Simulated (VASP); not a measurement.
Write the native input for VASP 6.6.1 that does the following.

```yaml
Task: relaxation of cell and atoms
Functional: PBE
Potentials_or_basis: VASP PAW PBE potentials, release 64 (Sb, W_sv)
Cutoff: 600 eV
k_mesh: 7 × 7 × 7
Occupations: fermi-dirac, width 0.05 eV
Spin: no spin polarisation
Target_pressure: 20 GPa
Further_INCAR_settings: ALGO = Normal; EDIFF = 1e-07; IBRION = 2; EDIFFG = -0.02; NSW = 60; ISIF = 3
Target_pressure: 20 GPa
```

The structure of SbW2 lies in POSCAR:

```
SbW2
1.0
    0.0000000000      3.1330100000      3.1330100000
    3.1330100000      0.0000000000      3.1330100000
    3.1330100000      3.1330100000      0.0000000000
Sb W
1 2
Direct
    0.5000000000      0.5000000000      0.5000000000
    0.2500000000      0.2500000000      0.2500000000
    0.7500000000      0.7500000000      0.7500000000
```

The cell was built by a generator and needn't be a form met in nature.

The input as run:

INCAR

```
SYSTEM = SbW2
ALGO     = Normal         ! electronic algorithm
EDIFF    = 1E-7           ! SCF threshold, eV
EDIFFG   = -0.02          ! ionic threshold
ENCUT    = 600            ! plane-wave cutoff, eV
GGA      = PE             ! functional
IBRION   = 2              ! ionic algorithm
ISIF     = 3              ! what is computed and relaxed
ISMEAR   = -1             ! smearing method
LASPH    = .TRUE.         ! aspherical terms in the spheres
LCHARG   = .FALSE.        ! write CHGCAR
LREAL    = .FALSE.        ! projectors in reciprocal space
LWAVE    = .FALSE.        ! write WAVECAR
NELM     = 60             ! most SCF steps
NSW      = 60             ! ionic steps
PREC     = Accurate       ! precision mode
PSTRESS  = 200          
SIGMA    = 0.05           ! smearing width, eV
```

KPOINTS

```
k-points
0
G
  7 7 7
  0 0 0
```

Potentials or basis: VASP PAW PBE potentials, release 64 (Sb, W_sv).

The run is started by

```bash
$ cat potpaw_PBE.64/Sb/POTCAR potpaw_PBE.64/W_sv/POTCAR > POTCAR
$ mpirun -np 1 vasp_std > vasp.out
```

It gave:

| Property | Result |
| --- | --- |
| Relaxed volume | 18.68 Å³/atom |
| Relaxed cell | a = 4.296 Å, b = 4.296 Å, c = 4.296 Å, α = 60.00°, β = 60.00°, γ = 60.00° |
| Space group after relaxing (to 0.05 Å) | Fm-3m (No. 225) |
| Energy change on relaxing (the enthalpy is what falls) | +105.7 meV/atom |
| Ionic steps | 5 |
| Pressure after relaxing | 20.0 GPa |

Caveat: the cell is relaxed towards a set pressure, so the enthalpy falls and the energy may rise.

It took 78 s on 1 thread of Intel(R) Xeon(R) 6975P-C (Granite Rapids), on a shared host, peak memory 0.22 GiB.

Refining the calculation:

There is a warning in the output of the VASP run above:

```
Your highest band is occupied at some k-points! Unless you are
performing a calculation for an insulator or semiconductor, without
unoccupied bands, you have included TOO FEW BANDS!! Please increase
the parameter NBANDS in file INCAR to ensure that the highest band
is unoccupied at all k-points. It is always recommended to include
a few unoccupied bands to accelerate the convergence of
molecular-dynamics runs (even for insulators or semiconductors),
since the presence of unoccupied bands improves wavefunction
prediction and helps to suppress 'band-crossings'.
```

With 20 bands the highest one wasn't always empty. A run without an empty band can't tell whether further states should be occupied, and if they should, its results are off.

So the calculation was run again with this line in the INCAR, and nothing else changed:

```
NBANDS = 28
```

The warning no longer appears.

|  | first run | second run |
| --- | --- | --- |
| relaxed volume per atom (Å³) | 18.68 | 18.68 |
| relaxed length of the first cell vector (Å) | 4.296 | 4.295 |

Here the values hardly move, which could only be known by checking.

Both runs used VASP 6.6.1, the later one in a build with local bug fixes. The second took 143 s on one core of an Intel Xeon Platinum 8259CL, on a shared host.
